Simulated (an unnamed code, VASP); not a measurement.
# Cross-check of MoS2 between VASP and the unnamed code, part 2 of 2

Aim: how closely do two programs agree when they are given the same cell, functional and k mesh? The cell is taken from a series of runs on this material, whose earlier steps may have relaxed, scaled, displaced or heated it; both programs get it as it stands.

VASP 6.6.1 and the unnamed code.

So far: Set-up; VASP: G0W0 gap, PBE.

## Step 3: unnamed code: G0W0 gap, PBE

Level of this step: the unnamed code beside VASP: G0W0 on Kohn-Sham DFT, plane waves, PBE (unnamed code).

The unnamed code runs on its default PAW (the set named soft_2) files.

The same cell, functional and mesh now go to the unnamed code, which takes its cutoff from its data sets.

File input.yaml:

```yaml
crystal:
  lattice:
    - [3.169, 0.0, 0.0]
    - [-1.5845, 2.7444345046, 0.0]
    - [0.0, 0.0, 12.07752]
  atoms:
    - { symbol: Mo, position: [0.3333333333, 0.6666666667, 0.25] }
    - { symbol: Mo, position: [0.6666666667, 0.3333333333, 0.75] }
    - { symbol: S, position: [0.3333333333, 0.6666666667, 0.6209224763] }
    - { symbol: S, position: [0.6666666667, 0.3333333333, 0.1209224763] }
    - { symbol: S, position: [0.3333333333, 0.6666666667, 0.8790775237] }
    - { symbol: S, position: [0.6666666667, 0.3333333333, 0.3790775237] }
kpoints:
  mp_grid: { grid: [6, 6, 2] }
hamiltonian:
  xc: pbe
scf:
  occupations: { method: fixed }
gw:
  n_empty_bands: 403
  ecut_chi: 140
  qp_bands: [v2, c2]
  qp_kpoints: band_edges
  screening: { model: contour_deformation }
```

Launch:

```sh
dft run input.yaml --threads 3 --pin off --max-ram 92160MiB --backend cuda --events-out ev --progress --plain --runs-dir out --devices 1 --max-vram 13GiB
```

Numbers of over 12 decimals in the logs are rounded to 6 here.

The program printed:

```text
GPUs: using 1 of 1 available (devices: 1).
Engine: dft, x86_64-unknown-linux-gnu
Pseudopotentials: kind: paw
Pseudopotential: Mo, paw, valence charge 14, recommended cutoff 420 eV (normal), Mo.paw
Pseudopotential: S, paw, valence charge 6, recommended cutoff 420 eV (normal), S.paw
Functional definition: PBE
  parameter kappa = 0.804
  parameter beta = 0.066725
  exchange = pbe_x(kappa = kappa, mu = beta*pi^2/3)
  correlation = pbe_c(beta = beta)
device memory: the entry about to start is reckoned to put 1.0 GiB on a device that reports 24.8 GiB free (of which the cap on the GPU budget leaves the run 13.0 GiB)
GPU FFT provider: cuFFT
GPU libraries: cuBLAS 13.8.2, cuFFT 12.4.0, cuSOLVER 12.3.4
Crystal: 6 atoms, lattice volume = 105.040 Å³
Basis set: ecut = 420 eV, 2045 PW (Γ)
Bands: 32, of which v1, the nominal top of the filled ones, is band 26 counted from 1 (25 counted from 0)
Symmetry: 24 space group operations
Space group: P63/mmc (ITA 194), of the structure as read, at distance tolerance 4.7e-5 Å
k-points: 14 of 72
Non-local potential: Mo, projectors of the file, l = 0: 3, l = 1: 2, l = 2: 2, l = 3: 1
Non-local potential: S, projectors of the file, l = 0: 2, l = 1: 2, l = 2: 2
PAW form: soft (Blöchl's): semilocal exchange-correlation on the pseudo side does not see the compensation charge
PAW one-centre angular grid: Mo, 590 points (default); XC on 64 Gauss nodes
PAW one-centre angular grid: S, 110 points (default); XC on 64 Gauss nodes
Initial density: superposition of atomic densities (neutral atoms: chi_scale 0, normalization atom), corrected by the library's trained network
Initial wavefunctions: pseudopotential atomic-orbital guess
GPU buffer pool allocated for 46656 grid points (all kernels)
GPU transforms: local potential and band sums: pruned to the plane-wave sphere, on 24×24×81
Functional: x = pbe(κ = 0.804, μ = 0.219515), c = pbe(β = 0.066725)
SCF iter   1: F=—  HF=-13525.482163 eV  |F-HF|=—  |Δ(HF+E_count)|=         —  Δρ=5.57e-3  dr2=8.75e-3  ethr=1.77e-3  ⟨swp⟩=5.0  Hψ=1663  notcnv=0  defer=40
preconditioner: auto → Resta (q_TF=auto, 2.427 Å⁻¹)  ε∞=8.8  [insulator: Δε(μ)=0.782 eV  Ē_g=7.787 eV  n_scr=26 (ndim 8)  ℏωp=21.7 eV  f_vac=0.011  ε∞_Penn≈8.8]
SCF iter   2: F=—  HF=-13525.491018 eV  |F-HF|=—  |Δ(HF+E_count)|=   8.85e-3  Δρ=3.19e-3  dr2=2.51e-3  ethr=1.68e-5  ⟨swp⟩=2.0  Hψ=842  notcnv=0  defer=54
SCF iter   3: F=—  HF=-13525.495770 eV  |F-HF|=—  |Δ(HF+E_count)|=   4.75e-3  Δρ=8.93e-4  dr2=1.76e-3  ethr=4.82e-6  ⟨swp⟩=2.0  Hψ=688  notcnv=0  defer=54
SCF iter   4: F=—  HF=-13525.495623 eV  |F-HF|=—  |Δ(HF+E_count)|=   1.46e-4  Δρ=1.23e-4  dr2=1.67e-5  ethr=3.39e-6  ⟨swp⟩=2.1  Hψ=573  notcnv=0  defer=52
SCF iter   5: F=—  HF=-13525.495634 eV  |F-HF|=—  |Δ(HF+E_count)|=   1.06e-5  Δρ=4.89e-5  dr2=2.32e-6  ethr=3.22e-8  ⟨swp⟩=2.0  Hψ=622  notcnv=0  defer=3
SCF iter   6: F=-13525.495636 eV  HF=-13525.495636 eV  |F-HF|=4.52e-8  |Δ(HF+E_count)|=   1.67e-6  Δρ=9.03e-6  dr2=8.36e-8  ethr=1.92e-10  ⟨swp⟩=4.8  Hψ=1764  notcnv=0
SCF 1 converged in 6 iterations: F = -13525.495636 eV  dr2 = 8.36e-8
  greatest PAW one-centre occupation: 0.998 electrons in one spin orbital (limit 2), on the Mo atom at site 1 (counted from 0), in its partial waves of l = 0
device memory: the entry about to start is reckoned to put 1.1 GiB (of the 1.2 GiB reckoned in all, the device holds 0.1 GiB already) on a device that reports 22.1 GiB free (of which the cap on the GPU budget leaves the run 12.9 GiB)
NSCF: frozen V_eff on 14 k-points, pencils in batches of 32, up to order 128
the band table was solved once the SCF had ended and its energy, with any forces and stress, was formed, with the checks that follow a solve (1738 applications of the Hamiltonian). They found nothing against the state; the energy, forces and stress were not computed again (output.eigenvalues in the input reference)
device memory: the entry about to start is reckoned to put 4.6 GiB on a device that reports 25.9 GiB free (of which the cap on the GPU budget leaves the run 13.0 GiB)
NSCF: frozen V_eff on 14 k-points
G₀W₀ screening: q 1/14
[... further progress lines ...]
SCF converged after 6 iterations
Free energy (F): -13525.495636 eV
Harris-Foulkes:  -13525.495636 eV  (|F-HF|=4.52e-8)
Internal energy: -13525.495636 eV  (E = F + TS)
E sigma→0 (E₀):  -13525.495636 eV
Fermi energy:    11.327705 eV
--- Per-component energies (eV) ---
  E_band       = -295.861374
  E_kinetic    = 1313.112802
  E_local      = -3773.721996  (includes V_loc(G=0)·N_el)
  E_nonlocal   = 398.482789
  E_hartree    = 1441.893278
  E_xc         = -757.536575
  E_vxc        = -810.758042  (∫ρ·V_xc dr)
  E_paw        = -8803.119896  (= ΣΔE_a)
  E_vpaw       = -306.758612  (= ΣTr[D̂ρ^β])
  E_aug_tail   = 0.000083  (compensation charges beyond the density's cutoff)
  E_ewald      = -3344.606120
  E_smearing   = -0.000000  (= −TS)
  E_closure    = 0.000000  (closes the sum)
  Σ components = -13525.495636   (vs F -13525.495636, Δ=0.00e0)
--- Band table (eV; the first three rows and the last of 14) ---
  k-point 0: bands = [... 22 lower, 9.0757, 10.0893, 10.2326, 11.3277, 13.3199, 13.3199, 13.3538, 13.3538, ... 2 higher]
  k-point 1: bands = [... 22 lower, 9.0450, 9.0450, 11.0712, 11.0712, 13.3239, 13.3239, 13.3239, 13.3239, ... 2 higher]
  k-point 2: bands = [... 22 lower, 9.1638, 10.0547, 10.1494, 10.4701, 12.7489, 13.0597, 13.0959, 13.3374, ... 2 higher]
  k-point 13: bands = [... 22 lower, 8.3677, 8.3677, 10.5204, 10.5204, 12.2608, 12.2608, 13.5391, 13.5391, ... 2 higher]
--- G₀W₀: contour deformation, 7 samples at zero and on the imaginary axis and 1 off it, 72 q-points, 403 empty bands' worth ---
  eigenvalues of the whole cell's RPA ε∞ on this k-mesh (on a slab, of 1 + 4πα/V) = 6.8133, 15.4172, 15.4172; static W/v taken at q = 0 is 0.069371
  bands read: the sum over 429 bands ends inside a degenerate multiplet in 7 slots, whose members it reads at an even weight; the widest, k=1: bands 429 to 430 (counted from 1) at 1/2 each
  gw.qp_kpoints: band_edges: 12 of 14 stored k-points solved, in 1 pass; an edge of the gap read off the rows below is read off those points alone
    valence top: of the k-points left out ik 7 came nearest to being solved in a further pass, in band 25 (counted from 1, as in the quasiparticle table): it holds the edge there only if its correction is more favourable than any solved in that band by at least 1.382 eV; those differ by 0.411 eV
    conduction bottom: of the k-points left out ik 5 came nearest to being solved in a further pass, in band 27 (counted from 1, as in the quasiparticle table): it holds the edge there only if its correction is more favourable than any solved in that band by at least 0.674 eV; those differ by 0.246 eV
    ik  band        ε_KS         Σx   Σc(E_QP)       V_xc       Z   E_QP_lin       E_QP  E_QP is
     0    25     10.2326   -18.5844     1.8835   -16.2805  0.7479     9.8094     9.8123  root
     0    26     11.3277   -19.7587     0.4494   -19.2516  0.7378    11.2700    11.2700  root
     0    27     13.3199   -13.8028    -4.3645   -18.5290  0.7401    13.6842    13.6816  root
     0    28     13.3199   -13.8028    -4.3645   -18.5290  0.7401    13.6842    13.6816  root
     1    25     11.0712   -19.4701     0.7295   -18.6276  0.7398    10.9581    10.9583  root
     1    26     11.0712   -19.4701     0.7295   -18.6276  0.7398    10.9581    10.9583  root
     1    27     13.3239   -13.7377    -4.3549   -18.4454  0.7399    13.6793    13.6768  root
     1    28     13.3239   -13.7377    -4.3549   -18.4454  0.7399    13.6793    13.6768  root
     2    25     10.1494   -18.6109     1.8856   -16.3194  0.7466     9.7407     9.7434  root
     2    26     10.4701   -19.3514     0.8732   -18.3906  0.7360    10.3824    10.3825  root
     2    27     12.7489   -13.6715    -4.1474   -18.0980  0.7391    13.0295    13.0281  root
     2    28     13.0597   -14.0897    -4.1493   -18.5402  0.7316    13.3628    13.3609  root
     3    25     10.4387   -19.3723     1.0061   -18.2495  0.7367    10.3219    10.3220  root
     3    26     10.4387   -19.3723     1.0061   -18.2495  0.7367    10.3219    10.3220  root
     3    27     12.9535   -13.9307    -4.3031   -18.5591  0.7386    13.2808    13.2788  root
     3    28     12.9535   -13.9307    -4.3031   -18.5591  0.7386    13.2808    13.2788  root
     4    25      9.4032   -18.5259     1.3466   -17.0493  0.7275     9.2729     9.2733  root
     4    26      9.7058   -19.0858     1.2576   -17.7243  0.7307     9.6017     9.6019  root
     4    27     12.6255   -14.3515    -4.3545   -19.0685  0.7347    12.9906    12.9880  root
     4    28     12.6987   -15.3187    -4.3747   -20.1146  0.7301    13.1235    13.1199  root
     6    25      9.8008   -17.6359     1.3453   -16.0155  0.7455     9.5243     9.5257  root
     6    26      9.9683   -18.4506     1.2042   -17.0664  0.7409     9.7878     9.7884  root
     6    27     12.8158   -16.6361    -4.7452   -21.9062  0.7210    13.3470    13.3408  root
     6    28     12.8731   -16.5924    -4.7785   -21.8899  0.7198    13.3984    13.3921  root
[...]
12    25     10.4371   -19.0942     0.4871   -18.5872  0.7385    10.4171    10.4172  root
    12    26     10.6292   -19.5484     0.4070   -19.1449  0.7384    10.6327    10.6327  root
    12    27     12.2594   -16.1300    -3.9834   -20.5345  0.7327    12.6835    12.6806  root
    12    28     12.2594   -16.1300    -3.9834   -20.5345  0.7327    12.6835    12.6806  root
    13    25     10.5204   -19.2583     0.4429   -18.8061  0.7387    10.5110    10.5110  root
    13    26     10.5204   -19.2583     0.4429   -18.8061  0.7387    10.5110    10.5110  root
    13    27     12.2608   -16.1229    -3.9829   -20.5261  0.7328    12.6841    12.6812  root
    13    28     12.2608   -16.1229    -3.9829   -20.5261  0.7328    12.6841    12.6812  root
```

Elapsed: 58 s, on 1 × NVIDIA H100 80GB HBM3 (shared by up to 6 runs) with 3 threads of AMD EPYC 7R13 (Zen 3), shared host; peak memory 1.6 GiB.

The column dr2 measures how far the density is from self-consistency, as an energy; F and HF (Harris–Foulkes) agree once it is small.

## Step 4: Comparison

Known differences besides the potentials themselves: fixed occupations in the unnamed code, narrow Gaussian smearing in VASP; the cutoff is 420 eV in the unnamed code and 370 eV in VASP; the unnamed code integrates over frequency by contour deformation, VASP on a grid of NOMEGA points; the unnamed code's G0W0 levels solve the quasiparticle equation, VASP's are linearised. Total energies have different zeros and are not compared.

The two programs side by side:

| quantity | unnamed code | VASP | difference |
| --- | --- | --- | --- |
| G0W0 gap on the mesh (eV) | 1.12 | 1.19 | -0.07 |
| Kohn-Sham gap under it (eV) | 0.78 | 0.78 | 0.00 |

VASP's log warns that its frequency grid doesn't suit quasiparticle energies on this mesh.

## Step 5: Outcome

```
difference in G0W0 gap on the mesh (G0W0 gap, PBE) : -0.072 eV
```

**Reading.** The difference in G0W0 gap on the mesh is -0.072 eV (G0W0 gap, PBE). How closely two codes agree says nothing of how well the functional describes the real material.

## A fault in the set-up: too few frequencies

The run discussed here is shown in an earlier part, not in this one.

The log of VASP's G0W0 run holds a warning that should have been acted on:

```text
 -----------------------------------------------------------------------------
|                                                                             |
|           W    W    AA    RRRRR   N    N  II  N    N   GGGG   !!!           |
|           W    W   A  A   R    R  NN   N  II  NN   N  G    G  !!!           |
|           W    W  A    A  R    R  N N  N  II  N N  N  G       !!!           |
|           W WW W  AAAAAA  RRRRR   N  N N  II  N  N N  G  GGG   !            |
|           WW  WW  A    A  R   R   N   NN  II  N   NN  G    G                |
|           W    W  A    A  R    R  N    N  II  N    N   GGGG   !!!           |
|                                                                             |
|     Automatic setting of frequency mesh for GW failed. Frequency mesh       |
|     properly not suitable for determining QP energies. Consider             |
|     increasing number of kpoints.                                           |
|                                                                             |
 -----------------------------------------------------------------------------
```

NOMEGA = 64 has to cover frequencies up to 383 eV, and near 10 eV its points are 0.59 eV apart. Its first step, 0.69 eV, is too large beside a starting gap of 0.78 eV. The warning suggests more k points, but the grid itself can be refined on the same mesh. Unless CSHIFT is set, fewer frequencies also mean a wider broadening of the response, and a wide broadening shifts the quasiparticle levels.

The cure is more frequencies, with the end of the grid's dense part (OMEGAMAX) set by hand. CSHIFT is fixed as well, or the broadening would change with every grid. After a fresh ground state and empty bands, the GW step runs with these changes:

```diff
-NOMEGA = 64
+NOMEGA = 384
+MAXMEM = 1400
+OMEGAMAX = 30
+CSHIFT = 0.2
```

MAXMEM only caps each rank's memory. Started by `mpirun -np 16 vasp_std`, it gives these band edges in OUTCAR:

```text
 k-point   1 :       0.0000    0.0000    0.0000
  band No.  KS-energies  QP-energies   sigma(KS)   V_xc(KS)     V^pw_x(r,r')   Z            occupation Imag(sigma)
    ...
     26       7.8254       7.7763     -16.3763     -16.3099     -16.8084       0.7389       2.0000       0.0159
    ...
 k-point   5 :       0.1667    0.1667    0.0000
  band No.  KS-energies  QP-energies   sigma(KS)   V_xc(KS)     V^pw_x(r,r')   Z            occupation Imag(sigma)
    ...
     27       8.6018       8.8936     -14.6989     -15.0889     -10.8875       0.7482       0.0000      -0.0371
```

One finer run alone wouldn't show convergence, so it is part of a series:

| run | NOMEGA | OMEGAMAX (eV) | CSHIFT (eV) | spacing near 10 eV (eV) | grid warning | gap (eV) |
| --- | --- | --- | --- | --- | --- | --- |
| first run | 64 | default | default | 0.59 | yes | 1.193 |
| the same again | 64 | default | default | 0.59 | yes | 1.193 |
| test | 192 | 30 | 0.4 | 0.31 | no | 1.129 |
| test | 192 | 30 | 0.2 | 0.31 | no | 1.118 |
| rerun | 384 | 30 | 0.2 | 0.15 | no | 1.117 |

Doubling the grid from 192 to 384 points moves the gap by under 1 meV, and the warning is gone. Halving the broadening from 0.4 to 0.2 eV moves it by 11 meV. The rerun is thus converged in the frequency integration to about 0.02 eV. The first run was on 8 MPI ranks of Intel Xeon Platinum 8488C (Sapphire Rapids), shared host. The new runs used another build of VASP 6.6.1, on 16 MPI ranks of AMD EPYC (Zen 4) in a virtual machine, shared host.

The quasiparticle gap on this mesh is 1.12 eV, not 1.19 eV: the first grid put it 0.08 eV (7 %) too high. The GW correction to the starting gap is +0.34 eV in place of +0.42 eV. Anything else that rests on VASP's first quasiparticle levels still carries the first grid's error. Convergence in the bands, the response cutoff and the k mesh is a separate matter, which this test doesn't settle.

Beside the unnamed code, whose run is unchanged:

| quantity (eV) | unnamed code | VASP, first | VASP, rerun | difference, first | difference, rerun |
| --- | --- | --- | --- | --- | --- |
| G0W0 gap | 1.12 | 1.19 | 1.12 | -0.07 | 0.00 |

The two programs' G0W0 gaps were 0.07 eV apart, and now agree to 0.01 eV. Most of the first difference came from VASP's frequency grid.

[Lines on the potential files, build, host, timing and source positions are cut from VASP's logs without a mark.]

[Logs are printed without paths, hosts, clocks, repeated set-up lines and the standing remarks that a program may print on its own settings, such as how far it seeks lower states.]

[Hosts, paths, dates, database ids (printed as entryN), source tags and the programs' standing remarks are cut or masked in the printed files.]

[VASP runs that did not converge can be left out without a line of their own.]
